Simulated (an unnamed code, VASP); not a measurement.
# TiW (Ti-W stack, (111) layers): VASP beside the unnamed code

Wanted: the spread between two codes on one cell, functional and k mesh. The cell is taken from a series of runs on this material, whose earlier steps may have relaxed, scaled, displaced or heated it; both programs get it as it stands.

Program: the unnamed code. Level of theory: plane waves, with VASP 6.6.1 beside it; LDA. Results are calculated unless marked as measured.

## Step 1: Starting point

The cell holds 2 atoms: 1 Ti and 1 W. Cell: a = 2.661 Å, b = 2.661 Å, c = 28.397 Å, α = 90.0°, β = 90.0°, γ = 120.0°. It derives from TiW. Vacuum lies along c.

Structure file:

```cif
data_structure
_symmetry_space_group_name_H-M 'P 1'
_symmetry_Int_Tables_number 1
_cell_length_a 2.6606
_cell_length_b 2.6606
_cell_length_c 28.3973
_cell_angle_alpha 90.000
_cell_angle_beta 90.000
_cell_angle_gamma 120.000
_cell_volume 174.09
loop_
_atom_site_label
_atom_site_type_symbol
_atom_site_fract_x
_atom_site_fract_y
_atom_site_fract_z
_atom_site_occupancy
Ti1 Ti 0.00000 0.00000 0.19198 1
W2 W 0.33333 0.66667 0.27633 1
```

## Step 2: VASP: zone-centre phonons, LDA

Second derivatives magnify differences that forces hide, and they need a tight electronic threshold.

Lines of VASP's logs that name or quote its potential files are left out.

Input file INCAR:

```
SYSTEM = TiW
PREC = Accurate
ENCUT = 600
EDIFF = 1E-08
NELM = 120
ISMEAR = -1
SIGMA = 0.1
LREAL = .FALSE.
ALGO = Normal
GGA = CA
NBANDS = 15
LASPH = .TRUE.
LORBIT = 11
LWAVE = .FALSE.
LCHARG = .FALSE.
ISIF = 2
LDIPOL = .TRUE.
IDIPOL = 3
DIPOL = 0.5 0.5 0.234
LVHAR = .TRUE.
IBRION = 8
GGA_COMPAT = .FALSE.
NELMDL = -8
KPAR = 2
```

Input file POSCAR:

```
TiW
1.0
    2.6606225628      0.0000000000      0.0000000000
   -1.3303112814      2.3041667293      0.0000000000
    0.0000000000      0.0000000000     28.3972661742
Ti W
1 1
Direct
    0.0000000000      0.0000000000      0.1919791599
    0.3333333333      0.6666666667      0.2763275397
```

Input file KPOINTS:

```
Automatic mesh
0
Gamma
24 24 1
0 0 0
```

The projector-augmented-wave data sets are Ti_sv and W (LDA family, release 64).

Run with:

```
mpirun -np 2 vasp_std
```

Numbers of over 12 decimals in the logs are rounded to 6 here.

Output:

```text
[banner, memory and clock lines left out]
running    2 mpi-ranks, on    1 nodes
 distrk:  each k-point on    1 cores,    2 groups
 distr:  one band on    1 cores,    1 groups

 POSCAR found type information on POSCAR TiW
 POSCAR found :  2 types and       2 ions
 LDA part: xc-table for (Slater(with rela. corr.)+CA(PZ))
 , standard interpolation
 POSCAR, INCAR and KPOINTS ok, starting setup
 FFT: planning ... GRIDC
 FFT: planning ... GRID_SOFT
 FFT: planning ... GRID
 WAVECAR not read
 entering main loop
       N       E                     dE             d eps       ncg     rms          rms(c)
DAV:   1     0.106070017990E+03    0.10607E+03   -0.94594E+03  2310   0.105E+03
DAV:   2    -0.656493612297E+01   -0.11263E+03   -0.10619E+03  2302   0.244E+02
DAV:   3    -0.214245834297E+02   -0.14860E+02   -0.14256E+02  3403   0.745E+01
DAV:   4    -0.221779145287E+02   -0.75333E+00   -0.74515E+00  2394   0.176E+01
DAV:   5    -0.222234636780E+02   -0.45549E-01   -0.45542E-01  2860   0.341E+00
DAV:   6    -0.222238458551E+02   -0.38218E-03   -0.38217E-03  2409   0.387E-01
DAV:   7    -0.222238591460E+02   -0.13291E-04   -0.13291E-04  2764   0.576E-02
DAV:   8    -0.222238592901E+02   -0.14415E-06   -0.14424E-06  2495   0.610E-03    0.201E+01
DAV:   9    -0.244943108745E+02   -0.22705E+01   -0.28264E+01  2469   0.318E+01    0.150E+01
DAV:  10    -0.349505258457E+02   -0.10456E+02   -0.12522E+02  3300   0.607E+01    0.176E+01
DAV:  11    -0.212878091678E+02    0.13663E+02   -0.38989E+01  2516   0.219E+01    0.674E+00
DAV:  12    -0.203241944013E+02    0.96361E+00   -0.48947E+00  2947   0.110E+01    0.202E+00
DAV:  13    -0.203181066793E+02    0.60877E-02   -0.18333E-01  2013   0.339E+00    0.898E-01
DAV:  14    -0.203158773555E+02    0.22293E-02   -0.13219E-02  2676   0.112E+00    0.754E-01
[...]
DAV:  27    -0.203087338610E+02   -0.29075E-05   -0.78755E-08  1940   0.103E-03    0.757E-04
DAV:  28    -0.203087359386E+02   -0.20776E-05   -0.19377E-07  2222   0.276E-03    0.780E-04
DAV:  29    -0.203087365576E+02   -0.61900E-06   -0.58055E-08  2189   0.162E-03    0.107E-04
DAV:  30    -0.203087367940E+02   -0.23636E-06   -0.82991E-09  1737   0.411E-04    0.513E-05
DAV:  31    -0.203087368578E+02   -0.63886E-07   -0.13441E-09  1540   0.192E-04    0.205E-05
DAV:  32    -0.203087368738E+02   -0.15970E-07   -0.17936E-10  1146   0.949E-05    0.306E-05
DAV:  33    -0.203087368911E+02   -0.17269E-07   -0.37216E-10  1442   0.603E-05    0.137E-05
DAV:  34    -0.203087368936E+02   -0.25011E-08    0.14003E-10   999   0.357E-05
   1 F= -.20308737E+02 E0= -.20252206E+02  d E =-.113061E+00
 Linear response reoptimize wavefunctions to high precision
DAV:   1    -0.203087368932E+02    0.38312E-09    0.19601E-10  1160   0.231E-05
DAV:   2    -0.203087368932E+02   -0.27285E-10    0.23014E-10   915   0.118E-05
 Linear response DOF=           4
 Linear response progress:
  Degree of freedom:   1/  4
       N       E                     dE             d eps       ncg     rms          rms(c)
RMM:   1    -0.427583396924E+00   -0.42758E+00    0.46009E+01  8700   0.153E+02
RMM:   2    -0.406600176009E+00    0.20983E-01   -0.26483E-01 15219   0.449E+00    0.300E-01
RMM:   3    -0.404727995028E+00    0.18722E-02   -0.20518E-02 16733   0.111E+00    0.137E-01
RMM:   4    -0.405529621544E+00   -0.80163E-03   -0.89719E-03 20356   0.502E-01    0.165E-02
RMM:   5    -0.406341071893E+00   -0.81145E-03   -0.12149E-03 22073   0.172E-01    0.193E-02
RMM:   6    -0.406486792521E+00   -0.14572E-03   -0.24656E-04 20813   0.690E-02    0.149E-02
RMM:   7    -0.407118067946E+00   -0.63128E-03   -0.32740E-05 18712   0.361E-02    0.281E-03
RMM:   8    -0.407290525109E+00   -0.17246E-03   -0.90927E-06 22410   0.157E-02    0.105E-03
RMM:   9    -0.407275694062E+00    0.14831E-04   -0.18093E-06 22077   0.675E-03    0.421E-04
RMM:  10    -0.407285953291E+00   -0.10259E-04   -0.72772E-07 22406   0.328E-03    0.146E-04
RMM:  11    -0.407293680235E+00   -0.77269E-05   -0.42828E-07 22139   0.168E-03    0.776E-05
RMM:  12    -0.407292467081E+00    0.12132E-05   -0.19144E-07 22923   0.921E-04    0.212E-05
RMM:  13    -0.407292967870E+00   -0.50079E-06   -0.15762E-07 22675   0.524E-04    0.146E-05
RMM:  14    -0.407293737538E+00   -0.76967E-06   -0.12547E-07 22039   0.332E-04    0.575E-06
RMM:  15    -0.407293483969E+00    0.25357E-06   -0.10938E-07 22451   0.220E-04    0.105E-05
RMM:  16    -0.407293499743E+00   -0.15774E-07   -0.87135E-08 23259   0.150E-04    0.124E-05
RMM:  17    -0.407293748789E+00   -0.24905E-06   -0.72758E-08 20270   0.113E-04    0.765E-06
RMM:  18    -0.407293596220E+00    0.15257E-06   -0.58773E-08 20252   0.842E-05    0.130E-05
RMM:  19    -0.407293588739E+00    0.74817E-08   -0.45464E-08 21458   0.632E-05    0.150E-05
 first order change of Fermi-energy  -0.46004E-03
 force on displaced ion       1 direction 1 :   0.185   0.000   0.000
 Linear response progress:
  Degree of freedom:   2/  4
       N       E                     dE             d eps       ncg     rms          rms(c)
RMM:   1    -0.877421127936E+00   -0.87742E+00    0.27549E+01  1841   0.144E+02
RMM:   2    -0.101924471363E+01   -0.14182E+00   -0.30030E-01  3327   0.446E+00    0.230E+00
RMM:   3    -0.480065515296E+01   -0.37814E+01   -0.19379E+00  4474   0.797E+00    0.138E+01
RMM:   4    -0.862667241049E+00    0.39380E+01   -0.99835E-01  4252   0.672E+00    0.469E-01
RMM:   5    -0.866164233731E+00   -0.34970E-02   -0.10414E-01  3978   0.163E+00    0.145E-01
RMM:   6    -0.868938497362E+00   -0.27743E-02   -0.20379E-02  4383   0.608E-01    0.120E-01
RMM:   7    -0.870950377558E+00   -0.20119E-02   -0.31091E-03  3906   0.286E-01    0.338E-02
RMM:   8    -0.871940120624E+00   -0.98974E-03   -0.71188E-04  4277   0.126E-01    0.220E-02
RMM:   9    -0.872422304198E+00   -0.48218E-03   -0.14275E-04  4051   0.649E-02    0.944E-03
RMM:  10    -0.872710133904E+00   -0.28783E-03   -0.32250E-05  4341   0.311E-02    0.529E-03
RMM:  11    -0.873096101354E+00   -0.38597E-03   -0.24869E-05  4228   0.212E-02    0.336E-03
RMM:  12    -0.873076315597E+00    0.19786E-04   -0.68668E-06  3949   0.157E-02    0.346E-03
RMM:  13    -0.873088227153E+00   -0.11912E-04   -0.98210E-06  4284   0.917E-03    0.776E-04
RMM:  14    -0.873070249560E+00    0.17978E-04   -0.43020E-06  4358   0.503E-03    0.676E-04
[...]
RMM:  22    -0.873078130796E+00   -0.26720E-05    0.65256E-08  4432   0.128E-04    0.458E-05
RMM:  23    -0.873079336400E+00   -0.12056E-05    0.24473E-08  4505   0.741E-05    0.254E-05
RMM:  24    -0.873080655166E+00   -0.13188E-05    0.45298E-08  4189   0.561E-05    0.114E-05
RMM:  25    -0.873081314046E+00   -0.65888E-06    0.40845E-08  4171   0.433E-05    0.494E-06
RMM:  26    -0.873081443818E+00   -0.12977E-06    0.16182E-08  4492   0.293E-05    0.258E-06
RMM:  27    -0.873081516334E+00   -0.72516E-07    0.30275E-08  4321   0.223E-05    0.669E-07
RMM:  28    -0.873081535078E+00   -0.18744E-07    0.25730E-08  4554   0.160E-05    0.472E-07
RMM:  29    -0.873081536580E+00   -0.15013E-08    0.18537E-08  3882   0.121E-05    0.168E-07
 first order change of Fermi-energy  -0.92606E+00
 force on displaced ion       1 direction 3 :  -0.000  -0.000 -41.334
 Linear response progress:
  Degree of freedom:   3/  4
       N       E                     dE             d eps       ncg     rms          rms(c)
RMM:   1    -0.108448178682E+00   -0.10845E+00   -0.77914E-02 15368   0.141E+00
RMM:   2    -0.108847909536E+00   -0.39973E-03   -0.38363E-03 15348   0.299E-01    0.133E-01
RMM:   3    -0.107901476420E+00    0.94643E-03   -0.47571E-04 17705   0.105E-01    0.772E-02
RMM:   4    -0.107321611255E+00    0.57987E-03   -0.69726E-04 16972   0.118E-01    0.163E-02
RMM:   5    -0.107327358916E+00   -0.57477E-05   -0.44934E-05 21234   0.244E-02    0.175E-02
RMM:   6    -0.107339794053E+00   -0.12435E-04   -0.56412E-06 19614   0.101E-02    0.186E-02
RMM:   7    -0.107341291127E+00   -0.14971E-05   -0.31176E-06 17870   0.107E-02    0.162E-02
 first order change of Fermi-energy   0.24494E-01
 force on displaced ion       2 direction 1 :  -0.167  -0.000  -0.044
 Linear response progress:
  Degree of freedom:   4/  4
       N       E                     dE             d eps       ncg     rms          rms(c)
RMM:   1    -0.193826958424E+00   -0.19383E+00   -0.15820E-01  3553   0.417E+00
RMM:   2    -0.196194298120E+00   -0.23673E-02   -0.13256E-02  3603   0.778E-01    0.109E+00
RMM:   3    -0.115239265201E+01   -0.95620E+00   -0.51359E-01  4632   0.375E+00    0.689E+00
RMM:   4    -0.164548514692E+00    0.98784E+00   -0.31750E-01  4370   0.339E+00    0.333E-01
RMM:   5    -0.161024299593E+00    0.35242E-02   -0.53081E-03  3850   0.305E-01    0.704E-02
RMM:   6    -0.161265331958E+00   -0.24103E-03   -0.58180E-04  4086   0.110E-01    0.289E-02
RMM:   7    -0.161405667281E+00   -0.14034E-03   -0.10434E-04  3952   0.514E-02    0.106E-02
RMM:   8    -0.161510294567E+00   -0.10463E-03   -0.21641E-05  4251   0.222E-02    0.644E-03
RMM:   9    -0.161584208559E+00   -0.73914E-04   -0.82664E-06  4033   0.134E-02    0.214E-03
RMM:  10    -0.161602981479E+00   -0.18773E-04   -0.42250E-06  4629   0.641E-03    0.201E-03
RMM:  11    -0.161637105530E+00   -0.34124E-04   -0.46805E-06  4418   0.472E-03    0.822E-04
RMM:  12    -0.161648322845E+00   -0.11217E-04   -0.32707E-06  4470   0.303E-03    0.383E-04
RMM:  13    -0.161647834095E+00    0.48875E-06   -0.93306E-07  4544   0.191E-03    0.297E-04
RMM:  14    -0.161644104670E+00    0.37294E-05   -0.59503E-07  4470   0.133E-03    0.181E-04
[...]
RMM:  19    -0.161640225945E+00   -0.36364E-06    0.29144E-08  4543   0.938E-05    0.285E-05
RMM:  20    -0.161640942752E+00   -0.71681E-06    0.27110E-08  4395   0.613E-05    0.197E-05
RMM:  21    -0.161641481873E+00   -0.53912E-06   -0.41522E-09  4513   0.411E-05    0.964E-06
RMM:  22    -0.161641784780E+00   -0.30291E-06   -0.44155E-09  4447   0.254E-05    0.409E-06
RMM:  23    -0.161641845379E+00   -0.60599E-07   -0.48202E-09  4682   0.148E-05    0.156E-06
RMM:  24    -0.161641867945E+00   -0.22566E-07   -0.95406E-10  4712   0.818E-06    0.113E-06
RMM:  25    -0.161641889258E+00   -0.21313E-07   -0.14071E-09  4431   0.485E-06    0.441E-07
RMM:  26    -0.161641888876E+00    0.38120E-09   -0.96900E-10  4049   0.303E-06    0.187E-07
 first order change of Fermi-energy  -0.15598E+01
 force on displaced ion       2 direction 3 :   0.000   0.000  10.313
 Linear response finished
```

Hardware: 2 MPI ranks of AMD EPYC 9R45 (Zen 5), shared host.

From OUTCAR (step 2):

```text
ion  position               nearest neighbor table
   1  0.000  0.000  0.192-   2 2.85   2 2.85   2 2.85
   2  0.333  0.667  0.276-   1 2.85   1 2.85   1 2.85

  LATTYP: Found a hexagonal cell.
 ALAT       =     2.6606225628
 C/A-ratio  =    10.6731659617

 Subroutine GETGRP returns: Found  6 space group operations
 (whereof  6 operations were pure point group operations)

The static configuration has the point symmetry C_3v.

 Found     61 irreducible k-points:

   k-points           NKPTS =     61   k-points in BZ     NKDIM =     61   number of bands    NBANDS=     15

   dimension x,y,z NGX =    24 NGY =   24 NGZ =  240
   dimension x,y,z NGXF=    48 NGYF=   48 NGZF=  480

   ENCUT  =  600.0 eV  44.10 Ry    6.64 a.u.   5.31  5.31 56.72*2*pi/ulx,y,z

   NELECT =      18.0000    total number of electrons

 k-points in reciprocal lattice and weights: Automatic mesh
   0.00000000  0.00000000  0.00000000       0.002
   0.04166667  0.00000000  0.00000000       0.010
   0.08333333  0.00000000  0.00000000       0.010
   0.12500000  0.00000000  0.00000000       0.010
   0.16666667  0.00000000  0.00000000       0.010
   0.20833333  0.00000000  0.00000000       0.010
   0.25000000  0.00000000  0.00000000       0.010
   0.29166667  0.00000000  0.00000000       0.010
   0.33333333  0.00000000  0.00000000       0.010
[...]
0.33333333  0.29166667  0.00000000       0.021
   0.33333333  0.33333333  0.00000000       0.003

 dipolmoment           0.000000      0.000000      0.026159 electrons x Angstroem

 average (electrostatic) potential at core
       1 -82.9508       2 -48.0391

  Total       -0.1396899     -0.1396899     -0.1548420     -0.0000000      0.0000000      0.0000000
  in kB       -1.2855886     -1.2855886     -1.4250353     -0.0000000      0.0000000      0.0000000
  external PRESSURE =      -1.3320708 kB  Pullay stress =       0.0000000 kB

  energy-cutoff  :      600.00
  volume of cell :      174.09
      direct lattice vectors                 reciprocal lattice vectors
     2.660622563  0.000000000  0.000000000     0.375851883  0.216998186  0.000000000
    -1.330311281  2.304166729  0.000000000     0.000000000  0.433996372  0.000000000
     0.000000000  0.000000000 28.397266174     0.000000000  0.000000000  0.035214657

 POSITION                                       TOTAL-FORCE (eV/Angst)
 -----------------------------------------------------------------------------------
      0.00000      0.00000      5.45168        -0.000000     -0.000000      0.061722
     -0.00000      1.53611      7.84695         0.000000      0.000000     -0.061722
 -----------------------------------------------------------------------------------
    total drift:                               -0.000000     -0.000000      0.000101

 Eigenvectors and eigenvalues of the dynamical matrix
 ----------------------------------------------------

   1 f  =   14.765936 THz    92.777110 2PiTHz  492.538597 cm-1    61.066976 meV
             X         Y         Z           dx          dy          dz
      0.000000  0.000000  5.451683     0.000000    0.000000    0.985140
     -0.000000  1.536111  7.846947     0.000000    0.000000   -0.171755

   2 f  =    0.472073 THz     2.966123 2PiTHz   15.746666 cm-1     1.952337 meV
             X         Y         Z           dx          dy          dz
      0.000000  0.000000  5.451683     0.000000    0.020245   -0.000000
     -0.000000  1.536111  7.846947     0.000000    0.999795    0.000000

   3 f  =    0.472073 THz     2.966123 2PiTHz   15.746666 cm-1     1.952337 meV
             X         Y         Z           dx          dy          dz
      0.000000  0.000000  5.451683     0.020245   -0.000000    0.000000
     -0.000000  1.536111  7.846947     0.999795   -0.000000   -0.000000

   4 f/i=    0.973222 THz     6.114934 2PiTHz   32.463191 cm-1     4.024921 meV
             X         Y         Z           dx          dy          dz
      0.000000  0.000000  5.451683     0.999795   -0.000000   -0.000000
     -0.000000  1.536111  7.846947    -0.020245    0.000000    0.000000

   5 f/i=    0.973222 THz     6.114934 2PiTHz   32.463191 cm-1     4.024921 meV
             X         Y         Z           dx          dy          dz
      0.000000  0.000000  5.451683    -0.000000   -0.999795   -0.000000
     -0.000000  1.536111  7.846947     0.000000    0.020245    0.000000

   6 f/i=    4.555689 THz    28.624241 2PiTHz  151.961443 cm-1    18.840809 meV
             X         Y         Z           dx          dy          dz
      0.000000  0.000000  5.451683     0.000000    0.000000    0.171755
     -0.000000  1.536111  7.846947     0.000000   -0.000000    0.985140

 ELASTIC MODULI CONTR FROM IONIC RELAXATION (kBar)
 Direction    XX          YY          ZZ          XY          YZ          ZX
 --------------------------------------------------------------------------------
 XX       -1738.8739  -1647.8212  -1832.6519     -0.0000     67.2837     -0.0000
 YY       -1647.8212  -1738.8739  -1832.6519      0.0000    -67.2837      0.0000
 ZZ       -1832.6519  -1832.6519  -1983.4161     -0.0000      0.0000     -0.0000
 XY          -0.0000      0.0000     -0.0000    -45.5264      0.0000    -37.7263
 YZ          67.2837    -67.2837      0.0000      0.0000    -99.4390      0.0000
 ZX          -0.0000      0.0000     -0.0000    -37.7263      0.0000    -31.2626
 --------------------------------------------------------------------------------

 vacuum level on the upper side and lower side of the slab         2.894         2.121
```

Energies printed during the response cycles are not total energies of the cell. The data set W keeps the semicore shell frozen, which is cheaper and a little less accurate.

## Going back: the dipole correction in a response run

The input of VASP's phonon run in step 2 combines linear response (IBRION = 8) with the dipole correction (LDIPOL). VASP doesn't warn of that, but in this version the combination can spoil the modes that move atoms along the normal. The modes show it: a free slab can be moved in any direction at no cost, so three of them must be zero, yet none lies within 10 cm⁻¹ of zero.

The rerun leaves the dipole correction out. Changes to INCAR:

```diff
-LDIPOL = .TRUE.
-IDIPOL = 3
-DIPOL = 0.5 0.5 0.234
-LVHAR = .TRUE.
-KPAR = 2
+KPAR = 8
```

KPAR shares the k points among the ranks. Before and after:

| run | LDIPOL |
| --- | --- |
| first run | on |
| on the first run's build | off |
| rerun | off |
| finite displacements | on |

The modes in cm⁻¹, with imaginary ones negative and each column sorted, so that a row need not be the same vibration throughout:

| no. | first run | on the first run's build | rerun | finite displacements |
| --- | --- | --- | --- | --- |
| 1 | -152.0 | -32.5 | -36.3 | -36.2 |
| 2 | -32.5 | -32.5 | -36.3 | -36.2 |
| 3 | -32.5 | -0.1 | 0.0 | 0.0 |
| 4 | 15.7 | 15.2 | 0.6 | 0.4 |
| 5 | 15.7 | 15.2 | 0.6 | 0.4 |
| 6 | 492.5 | 222.3 | 222.3 | 222.2 |

Finite displacements (IBRION = 6) are an independent check, and do work with the dipole correction. Row by row, the rerun and that check differ by at most 0.2 cm⁻¹. On the first run's build of VASP, leaving the correction out isn't enough. That build's linear response has a second fault on this input, which the other build doesn't show. The first run was on 2 MPI ranks of AMD EPYC 9R45 (Zen 5), shared host. The other new runs used another build of VASP 6.6.1, on 8 MPI ranks of AMD EPYC (Zen 4) in a virtual machine, shared host.

Row by row, the first run and the rerun differ most at no. 1 (-152.0 against -36.3 cm⁻¹), no. 3 (-32.5 against 0.0 cm⁻¹) and no. 6 (492.5 against 222.3 cm⁻¹). The new values replace the first ones. The other numbers above are still those of the first settings.

(Part 1 of 2 ends here.)

[Lines on the potential files, build, host, timing and source positions are cut from VASP's logs without a mark.]

[Logs are printed without paths, hosts, clocks, repeated set-up lines and the standing remarks that a program may print on its own settings, such as how far it seeks lower states.]

[Hosts, paths, dates, database ids (printed as entryN), source tags and the programs' standing remarks are cut or masked in the printed files.]

[VASP runs that did not converge can be left out without a line of their own.]
